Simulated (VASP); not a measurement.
Set up this calculation in VASP 6.6.1, as the native input.

| Quantity | Value |
| --- | --- |
| Task | G0W0 quasiparticle levels |
| Functional | PBE |
| Potentials or basis | VASP PAW PBE potentials, release 64 (Cu_GW, O_GW) |
| Cutoff | 500 eV |
| k mesh | 2 × 2 × 2 |
| Occupations | gaussian, width 0.01 eV |
| Spin | no spin polarisation |
| Dipole correction | no |
| GW scheme | G0W0 |
| GW iterations | 1 |
| Cutoff of the response function | 180 |
| Frequency points | 48 |
| Empty bands | 740 |
| Further INCAR settings | ALGO = EVGW0; EDIFF = 1e-08; NBANDS = 768 |

The system is Cu2O.

```
Cu O
1.0
     4.27000    0.00000    0.00000
     0.00000    4.27000    0.00000
     0.00000    0.00000    4.27000
Cu O
4 2
Direct
  0.25000 0.25000 0.25000
  0.25000 0.75000 0.75000
  0.75000 0.25000 0.75000
  0.75000 0.75000 0.25000
  0.00000 0.00000 0.00000
  0.50000 0.50000 0.50000
```

The input as run:

POSCAR

```
Cu2O
1.0
    4.2700000000      0.0000000000      0.0000000000
    0.0000000000      4.2700000000      0.0000000000
    0.0000000000      0.0000000000      4.2700000000
Cu O
4 2
Direct
    0.2500000000      0.2500000000      0.2500000000
    0.2500000000      0.7500000000      0.7500000000
    0.7500000000      0.2500000000      0.7500000000
    0.7500000000      0.7500000000      0.2500000000
    0.0000000000      0.0000000000      0.0000000000
    0.5000000000      0.5000000000      0.5000000000
```

INCAR.step1

```
PREC     = Accurate       # precision mode
ENCUT    = 500            # plane-wave cutoff, eV
EDIFF    = 1E-8           # SCF threshold, eV
ISMEAR   = 0              # smearing method
SIGMA    = 0.01           # smearing width, eV
LREAL    = F              # projectors in reciprocal space
LASPH    = T              # aspherical terms in the spheres
NELM     = 60             # most SCF steps
ALGO     = Normal         # electronic algorithm
LWAVE    = T              # write WAVECAR
LCHARG   = F              # write CHGCAR
GGA      = PE             # functional
```

INCAR.step2

```
PREC     = Accurate       # precision mode
ENCUT    = 500            # plane-wave cutoff, eV
EDIFF    = 1E-8           # SCF threshold, eV
ISMEAR   = 0              # smearing method
SIGMA    = 0.01           # smearing width, eV
LREAL    = F              # projectors in reciprocal space
LASPH    = T              # aspherical terms in the spheres
NELM     = 1              # most SCF steps
ALGO     = Exact          # electronic algorithm
LWAVE    = T              # write WAVECAR
LCHARG   = F              # write CHGCAR
GGA      = PE             # functional
NBANDS   = 768            # bands
LOPTICS  = T              # frequency-dependent dielectric function
ISTART   = 1
```

INCAR.step3

```
PREC     = Accurate       # precision mode
ENCUT    = 500            # plane-wave cutoff, eV
EDIFF    = 1E-8           # SCF threshold, eV
ISMEAR   = 0              # smearing method
SIGMA    = 0.01           # smearing width, eV
LREAL    = F              # projectors in reciprocal space
LASPH    = T              # aspherical terms in the spheres
ALGO     = EVGW0          # electronic algorithm
LWAVE    = F              # write WAVECAR
LCHARG   = F              # write CHGCAR
GGA      = PE             # functional
NELMGW   = 1            
NBANDS   = 768            # bands
ENCUTGW  = 180.0          # cutoff of the response function
NOMEGA   = 48             # frequency points
PRECFOCK = Fast         
ISTART   = 1            
NBANDSGW = 36
```

KPOINTS

```
Automatic mesh
0
Gamma
  2 2 2
```

Potentials or basis: VASP PAW PBE potentials, release 64 (Cu_GW, O_GW).

Run with:

```bash
$ cat potpaw_PBE.64/Cu_GW/POTCAR potpaw_PBE.64/O_GW/POTCAR > POTCAR
$ cp INCAR.step1 INCAR
$ mpirun -np 1 vasp_std > vasp.out
$ cp INCAR.step2 INCAR
$ mpirun -np 1 vasp_std > vasp.out
$ cp INCAR.step3 INCAR
$ mpirun -np 1 vasp_std > vasp.out
```

It gave:

The quasiparticle gap is 1.26 eV. The least direct quasiparticle gap is 1.26 eV and the band gap of the starting levels on the mesh is 0.52 eV. The least direct gap of the starting levels on the mesh is 0.52 eV.

Caveat: the k points lie up to 0.74 Å⁻¹ apart; screening cutoff and mesh are small and nothing is extrapolated, so the quasiparticle values aren't converged.

It took 4.8 min on 1 thread of Intel(R) Xeon(R) 6975P-C (Granite Rapids), with other jobs on the host, peak memory 0.9 GiB.

A closer look at the VASP input:

There is a warning in the output of the VASP run above:

```
Automatic setting of frequency mesh for GW failed. Frequency mesh
properly not suitable for determining QP energies. Consider
increasing number of kpoints.
```

The frequency grid, with NOMEGA = 48 and OMEGAMAX left to VASP, is too coarse for a Kohn–Sham gap of 0.52 eV. The warning speaks of k-points, but it appears when OMEGAMAX/NOMEGA is more than about half the Kohn–Sham gap, and a denser frequency grid ends it on the same k mesh.

So the calculation was run again with these lines in the INCAR, and nothing else changed:

```
NOMEGA = 128
OMEGAMAX = 30
```

The warning no longer appears. A third run, with NOMEGA = 224, tests whether that is enough.

|  | first run | second run | third run |
| --- | --- | --- | --- |
| quasiparticle gap (eV) | 1.26 | 1.22 | 1.20 |

The gap is not yet settled: the two finer grids differ by 0.02 eV. VASP's default broadening (CSHIFT) shrinks with the grid's spacing, so finer grids also sharpen the poles, and the three values, 1.20 to 1.26 eV, show the uncertainty from this source. The k mesh, the bands and the response cutoff are unchanged, so this says nothing about their convergence.

All runs used VASP 6.6.1, the later ones in a build with local bug fixes that don't change this comparison. The second took 7.0 min on one core of an Intel Xeon 6975P-C, on a shared host.
